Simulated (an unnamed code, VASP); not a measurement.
# Te2Pt: VASP beside the unnamed code, part 2 of 2

Wanted: the spread between two codes on one cell, functional and k mesh. Of the first pair: The structure shown is the start of the unnamed-code relaxation below; VASP solves that cell, so the two are compared at the walk's first step.

VASP 6.6.1 and the unnamed code.

So far. Step 4 (Differences): The forces differ by 13 meV/Å r.m.s., which is 1.2 % of the r.m.s. force of 1.023 eV/Å (both taken over all components). Where the cell holds vacuum, a pressure given here is an average over it and none of the material.

## (6) VASP: zone-centre phonons, LDA, pair 2

Level of this step: LDA; plane waves and PAW (Pt, Te) (VASP).

The same cell, functional (in two slightly different forms), mesh and smearing now go to VASP, with its own data sets.

Input file INCAR:

```
SYSTEM = Te2Pt
PREC = Accurate
ENCUT = 500
EDIFF = 1E-08
NELM = 120
ISMEAR = 0
SIGMA = 0.02
LREAL = .FALSE.
ALGO = Normal
GGA = CA
NBANDS = 17
LASPH = .TRUE.
LORBIT = 11
LWAVE = .FALSE.
LCHARG = .FALSE.
ISIF = 2
LDIPOL = .TRUE.
IDIPOL = 3
DIPOL = 0.5 0.5 0.329
LVHAR = .TRUE.
IBRION = 8
GGA_COMPAT = .FALSE.
EFERMI = MIDGAP
NELMDL = -8
KPAR = 2
```

Input file POSCAR:

```
Te2Pt
1.0
    3.8193742128      0.0000000000      0.0000000000
   -1.9096871064      3.3076750948      0.0000000000
    0.0000000000      0.0000000000     30.4240000000
Pt Te
1 2
Direct
    0.0000000000      0.0000000000      0.3286878780
    0.3333333333      0.6666666667      0.3760406355
    0.6666666667      0.3333333333      0.2813351205
```

Input file KPOINTS:

```
Automatic mesh
0
Gamma
9 9 1
0 0 0
```

PAW data sets: Pt and Te (LDA family, release 64).

Command:

```sh
$ mpirun -np 2 vasp_std
```

Numbers of over 12 decimals in the logs are rounded to 6 here.

Log:

```text
[... set-up lines as in an earlier step ...]
 entering main loop
       N       E                     dE             d eps       ncg     rms          rms(c)
DAV:   1     0.162249988310E+03    0.16225E+03   -0.64963E+03   408   0.865E+02
DAV:   2     0.276097927486E+01   -0.15949E+03   -0.15054E+03   619   0.150E+02
DAV:   3    -0.161324676077E+02   -0.18893E+02   -0.18609E+02   521   0.634E+01
DAV:   4    -0.164891734751E+02   -0.35671E+00   -0.35609E+00   596   0.102E+01
[...]
DAV:  30    -0.158923744920E+02   -0.45241E-07    0.13398E-10   380   0.333E-05    0.732E-05
DAV:  31    -0.158923745044E+02   -0.12451E-07    0.27503E-10   399   0.201E-05    0.994E-06
DAV:  32    -0.158923745095E+02   -0.50181E-08    0.32744E-10   378   0.171E-05
   1 F= -.15892375E+02 E0= -.15892375E+02  d E =-.591106E-18
 Linear response reoptimize wavefunctions to high precision
DAV:   1    -0.158923745117E+02   -0.21898E-08    0.33292E-10   404   0.842E-06
DAV:   2    -0.158923745116E+02    0.20009E-10    0.34605E-10   372   0.203E-06
 Linear response DOF=           4
 Linear response progress:
[...]
RMM:   8    -0.414723559252E-01    0.24996E-06   -0.10974E-07  2523   0.255E-04    0.102E-04
RMM:   9    -0.414723379184E-01    0.18007E-07   -0.44994E-08  2535   0.860E-05    0.441E-05
RMM:  10    -0.414723290800E-01    0.88385E-08   -0.41702E-08  2519   0.377E-05    0.870E-06
 first order change of Fermi-energy   0.36754E+00
 force on displaced ion       2 direction 1 :  -8.313  -0.001   0.000
 Linear response progress:
  Degree of freedom:   4/  4
       N       E                     dE             d eps       ncg     rms          rms(c)
RMM:   1    -0.873150078280E-01   -0.87315E-01    0.17696E-02  1141   0.126E+00
RMM:   2    -0.774270353932E-01    0.98880E-02   -0.36335E-03   722   0.357E-01    0.255E-01
RMM:   3    -0.756723493682E-01    0.17547E-02   -0.18552E-02   758   0.482E-01    0.256E-01
RMM:   4    -0.723133070890E-01    0.33590E-02   -0.25653E-03   698   0.202E-01    0.102E-01
[...]
RMM:  24    -0.725462775437E-01   -0.21769E-07    0.70360E-09   532   0.422E-06    0.613E-07
RMM:  25    -0.725463073092E-01   -0.29765E-07   -0.16997E-10   648   0.475E-06    0.229E-07
RMM:  26    -0.725463107372E-01   -0.34280E-08    0.32563E-09   497   0.383E-06    0.227E-07
 first order change of Fermi-energy   0.56972E-01
 force on displaced ion       2 direction 3 :   0.000  -0.000 -10.084
 Linear response finished
```

Parts of OUTCAR (step 6):

```text
  Total        2.4258414      2.4258414      0.1048247     -0.0000000      0.0000000      0.0000000
  in kB       10.1121062     10.1121062      0.4369611     -0.0000000      0.0000000      0.0000000
  external PRESSURE =       6.8870579 kB  Pullay stress =       0.0000000 kB

 POSITION                                       TOTAL-FORCE (eV/Angst)
 -----------------------------------------------------------------------------------
      0.00000      0.00000     10.00000         0.000000      0.000000     -0.000000
     -0.00000      2.20512     11.44066         0.000000     -0.000000      0.041621
      1.90969      1.10256      8.55934        -0.000000      0.000000     -0.041621
 -----------------------------------------------------------------------------------
    total drift:                                0.000000      0.000000      0.000011

[... 2 further parts left out ...]
```

Energies printed during the response cycles are not total energies of the cell.

## (7) Comparison

What differs besides the data sets and the points named for the pairs above, as far as they apply: the data sets hold 50 valence electrons in the unnamed code (on its PAW soft_1 files) and 22 in VASP; the cutoff is 420 eV in the unnamed code and 500 eV in VASP. Total energies have different zeros and are not compared.

The two programs side by side:

```
                  quantity  unnamed  VASP  difference
optical mode 1 to 2 (cm⁻¹)   135.9  136.2     -0.25 %
     optical mode 3 (cm⁻¹)   162.2  163.0     -0.51 %
     optical mode 4 (cm⁻¹)   190.6  191.0     -0.21 %
optical mode 5 to 6 (cm⁻¹)   197.0  197.3     -0.17 %
```

Modes are paired by rising frequency, not by their patterns, so a pair may set unlike modes beside each other; they are those without the splitting of longitudinal modes. Where the cell holds vacuum, a pressure given here is an average over it and none of the material.

## (8) VASP: zone-centre phonons, LDA, pair 3

Second derivatives magnify differences that forces hide, and they need a tight electronic threshold.

Changes to INCAR since step 6:

```diff
@@ -6,3 +6,3 @@
 ISMEAR = 0
-SIGMA = 0.02
+SIGMA = 0.01
 LREAL = .FALSE.
```

Input file POSCAR:

```
Te2Pt
1.0
    3.8587492046      0.0000000000      0.0000000000
   -1.9293746023      3.3417748381      0.0000000000
    0.0000000000      0.0000000000     30.4240000000
Pt Te
1 2
Direct
    0.0000000000      0.0000000000      0.3286878780
    0.3333333333      0.6666666667      0.3752875090
    0.6666666667      0.3333333333      0.2820882470
```

KPOINTS is that of step 6.

Command:

```sh
$ mpirun -np 2 vasp_std
```

Log:

```text
[... set-up lines as in an earlier step ...]
 entering main loop
       N       E                     dE             d eps       ncg     rms          rms(c)
DAV:   1     0.160901762617E+03    0.16090E+03   -0.65257E+03   408   0.871E+02
DAV:   2     0.577667598240E+00   -0.16032E+03   -0.15224E+03   675   0.151E+02
DAV:   3    -0.162196822388E+02   -0.16797E+02   -0.16664E+02   519   0.611E+01
DAV:   4    -0.165290318124E+02   -0.30935E+00   -0.30889E+00   612   0.981E+00
[...]
DAV:  30    -0.159326575171E+02   -0.28438E-07    0.23542E-10   401   0.329E-05    0.346E-05
DAV:  31    -0.159326575271E+02   -0.10049E-07    0.29972E-10   407   0.198E-05    0.105E-05
DAV:  32    -0.159326575324E+02   -0.52603E-08    0.31413E-10   395   0.219E-05
   1 F= -.15932658E+02 E0= -.15932658E+02  d E =-.128188-171
 Linear response reoptimize wavefunctions to high precision
DAV:   1    -0.159326575337E+02   -0.13181E-08    0.33325E-10   403   0.655E-06
DAV:   2    -0.159326575337E+02    0.13642E-10    0.34695E-10   370   0.187E-06
 Linear response DOF=           4
 Linear response progress:
[...]
RMM:   8    -0.417602213913E-01    0.25895E-06   -0.16248E-07  2538   0.262E-04    0.104E-04
RMM:   9    -0.417602035164E-01    0.17875E-07    0.44987E-09  2537   0.912E-05    0.423E-05
RMM:  10    -0.417601986011E-01    0.49153E-08   -0.35443E-08  2527   0.404E-05    0.778E-06
 first order change of Fermi-energy   0.38535E+00
 force on displaced ion       2 direction 1 :  -8.159  -0.001   0.000
 Linear response progress:
  Degree of freedom:   4/  4
       N       E                     dE             d eps       ncg     rms          rms(c)
RMM:   1    -0.857804191606E-01   -0.85780E-01    0.15106E-02  1140   0.124E+00
RMM:   2    -0.763829667830E-01    0.93975E-02   -0.36308E-03   720   0.350E-01    0.247E-01
RMM:   3    -0.742590278599E-01    0.21239E-02   -0.16968E-02   758   0.460E-01    0.237E-01
RMM:   4    -0.715546983075E-01    0.27043E-02   -0.21573E-03   699   0.186E-01    0.998E-02
[...]
RMM:  25    -0.717835074762E-01   -0.19576E-07   -0.96074E-09   479   0.296E-06    0.554E-07
RMM:  26    -0.717835299764E-01   -0.22500E-07    0.10262E-09   583   0.334E-06    0.292E-07
RMM:  27    -0.717835345516E-01   -0.45751E-08   -0.25992E-09   470   0.280E-06    0.257E-07
 first order change of Fermi-energy   0.39621E-01
 force on displaced ion       2 direction 3 :  -0.000   0.000  -9.961
 Linear response finished
```

From OUTCAR (step 8):

```text
  Total        1.6518702      1.6518702      0.0982732     -0.0000000      0.0000000      0.0000000
  in kB        6.7460016      6.7460016      0.4013338     -0.0000000      0.0000000      0.0000000
  external PRESSURE =       4.6311123 kB  Pullay stress =       0.0000000 kB

 POSITION                                       TOTAL-FORCE (eV/Angst)
 -----------------------------------------------------------------------------------
      0.00000      0.00000     10.00000         0.000000      0.000000      0.000000
     -0.00000      2.22785     11.41775        -0.000000      0.000000      0.039748
      1.92937      1.11392      8.58225         0.000000     -0.000000     -0.039748
 -----------------------------------------------------------------------------------
    total drift:                                0.000000      0.000000      0.000013

[... 1 part as in an earlier step ...]

[... 1 further part left out ...]
```

## (9) the unnamed code: zone-centre phonons, LDA, pair 3

The same cell, functional (in two slightly different forms) and mesh now go to the unnamed code, which takes its cutoff from its data sets.

The cell is taken from a series of runs on this material, whose earlier steps may have relaxed, scaled, displaced or heated it; both programs get it as it stands.

Input file input.yaml:

```yaml
crystal:
  lattice:
    - [3.8587492046, 0.0, 0.0]
    - [-1.9293746023, 3.3417748381, 0.0]
    - [0.0, 0.0, 30.424]
  atoms:
    - { symbol: Pt, position: [0.0, 0.0, 0.328687878] }
    - { symbol: Te, position: [0.3333333333, 0.6666666667, 0.375287509] }
    - { symbol: Te, position: [0.6666666667, 0.3333333333, 0.282088247] }
  periodic: [true, true, false]
kpoints:
  mp_grid: { grid: [9, 9, 1] }
hamiltonian:
  xc: lda
  pseudopotentials: { kind: paw, paw: { folder: soft_1 }, xc_functional: pbe }
scf:
  occupations: { method: fixed }
output:
  eigenvalues: true
phonons:
  method: dfpt
```

Command:

```sh
$ dft run input.yaml --threads 4 --pin off --max-ram 16384MiB --backend cpu --events-out ev --progress --plain --runs-dir out
```

Log:

```text
[...]
Crystal: 3 atoms, lattice volume = 392.320 Å³
Basis set: ecut = 420 eV, 7697 PW (Γ), exchange–correlation on 54×54×432 points (8 copies of the dense FFT grid, shifted against one another)
Bands: 30, of which v1, the nominal top of the filled ones, is band 25 counted from 1 (24 counted from 0)
Symmetry: 12 space group operations
[...]
k-point 24: bands = [... 21 lower, -7.9373, -7.1599, -6.8451, -5.7051, -4.2908, -3.1571, -0.2085, 0.2515, ... 1 higher]
  ° read free of the cell's end (the report's vacuum.weakly_bound_levels)
[...]
ASR residual: 2.477e-4 → 0.000e0 eV/Å²; symmetrization residual: 4.555e-5 eV/Å²
[...]
ASR residual per site (eV/Å²): 2.48e-4 6.85e-5 6.84e-5
  Γ frequencies (cm⁻¹): 0.00 0.00 0.00 135.62 135.62 161.44 189.19 193.76 193.76
[...]
[key lines of the parts left out:]
SCF converged after 10 iterations
Free energy (F): -25901.634553 eV
Fermi energy:    -4.693021 eV
```

It took 61 s on 4 threads of Arm Neoverse V2, shared host; peak memory 1.3 GiB.

## (10) Differences

What differs besides the data sets and the points named for the pairs above, as far as they apply: fixed occupations in the unnamed code, narrow Gaussian smearing in VASP; the data sets hold 50 valence electrons in the unnamed code (on its PAW soft_1 files) and 22 in VASP. Total energies have different zeros and are not compared.

Compared:

```
                  quantity  unnamed  VASP  difference
optical mode 1 to 2 (cm⁻¹)   135.6  135.9     -0.20 %
     optical mode 3 (cm⁻¹)   161.4  162.3     -0.50 %
     optical mode 4 (cm⁻¹)   189.2  189.6     -0.21 %
optical mode 5 to 6 (cm⁻¹)   193.8  194.1     -0.16 %
```

Modes are paired by rising frequency, not by their patterns, so a pair may set unlike modes beside each other; they are those without the splitting of longitudinal modes. Where the cell holds vacuum, a pressure given here is an average over it and none of the material.

## (11) What came out

* r.m.s. force difference (single point, LDA, start cell): 1.2 % of the r.m.s. force
* r.m.s. difference of the optical zone-centre modes, each program's sorted by frequency (zone-centre phonons, LDA, pair 2): 0.46 cm⁻¹
* difference in optical mode 3 (zone-centre phonons, LDA, pair 2): -0.5 %
* r.m.s. difference of the optical zone-centre modes, each program's sorted by frequency (zone-centre phonons, LDA, pair 3): 0.44 cm⁻¹
* difference in optical mode 3 (zone-centre phonons, LDA, pair 3): -0.5 %

**Reading.** The r.m.s. force difference is 1.2 % of the r.m.s. force (single point, LDA, start cell), within the 3 % picked in this series as the mark of a large difference. The data sets hold unlike numbers of valence electrons (50 in the unnamed code and 22 in VASP), so part of the differences may come from the potentials. Among the rows given in per cent, the largest difference of the zone-centre phonons, LDA, pair 2 pair is in optical mode 3, -0.5 %. Among the rows given in per cent, the largest difference of the zone-centre phonons, LDA, pair 3 pair is in optical mode 3, -0.5 %. 3 further pairs of this series are not shown here. How closely two codes agree says nothing of how well the functional describes the real material.

## A check: the dipole correction in a response run

The input of VASP's phonon run in step 6 combines linear response (IBRION = 8) with the dipole correction (LDIPOL). VASP doesn't warn of that, but in this version the combination can spoil the modes that move atoms along the normal.

The rerun leaves the dipole correction out. Changes to INCAR:

```diff
-LDIPOL = .TRUE.
-IDIPOL = 3
-DIPOL = 0.5 0.5 0.329
-LVHAR = .TRUE.
-KPAR = 2
+KPAR = 4
```

KPAR shares the k points among the ranks. Before and after:

| run | LDIPOL |
| --- | --- |
| first run | on |
| rerun | off |
| finite displacements | on |

The modes in cm⁻¹, with imaginary ones negative and each column sorted, so that a row need not be the same vibration throughout:

| no. | first run | rerun | finite displacements | unnamed code, unchanged |
| --- | --- | --- | --- | --- |
| 1 | -3.2 | 0.0 | 0.0 | 0.0 |
| 2 | 0.0 | 0.0 | 0.0 | 0.0 |
| 3 | 0.0 | 0.0 | 0.0 | 0.0 |
| 4 | 136.2 | 136.2 | 136.2 | 135.9 |
| 5 | 136.2 | 136.2 | 136.2 | 135.9 |
| 6 | 163.0 | 162.9 | 162.9 | 162.2 |
| 7 | 191.0 | 191.1 | 191.1 | 190.6 |
| 8 | 197.3 | 197.3 | 197.3 | 197.0 |
| 9 | 197.3 | 197.3 | 197.3 | 197.0 |

Finite displacements (IBRION = 6) are an independent check, and do work with the dipole correction. Row by row, the rerun and that check differ by at most 0.1 cm⁻¹. The first run was on 2 MPI ranks of Intel Xeon Platinum 8375C at 2.90GHz (Ice Lake), shared host. The new runs used another build of VASP 6.6.1, on 4 MPI ranks of AMD EPYC (Zen 3) in a virtual machine, shared host.

Other runs of this study shared this setting, and were rerun too (modes are numbered from the lowest):

| run | quantity | first | rerun |
| --- | --- | --- | --- |
| LDA phonon run, first cell vector 3.859 Å (step 8) | mode 1 (cm⁻¹) | -3.0 | -0.1 |
|  | mode 4 (cm⁻¹) | 135.9 | 135.9 |

Row by row, the first run and the rerun differ by at most 3.2 cm⁻¹. Row by row, the rerun and the unnamed code differ by at most 0.8 cm⁻¹. The other numbers above are still those of the first settings.

[Lines on the potential files, build, host, timing and source positions are cut from VASP's logs without a mark.]

[Logs are printed without paths, hosts, clocks, repeated set-up lines and the standing remarks that a program may print on its own settings, such as how far it seeks lower states.]

[Hosts, paths, dates, database ids (printed as entryN), source tags and the programs' standing remarks are cut or masked in the printed files.]

[VASP runs that did not converge can be left out without a line of their own.]
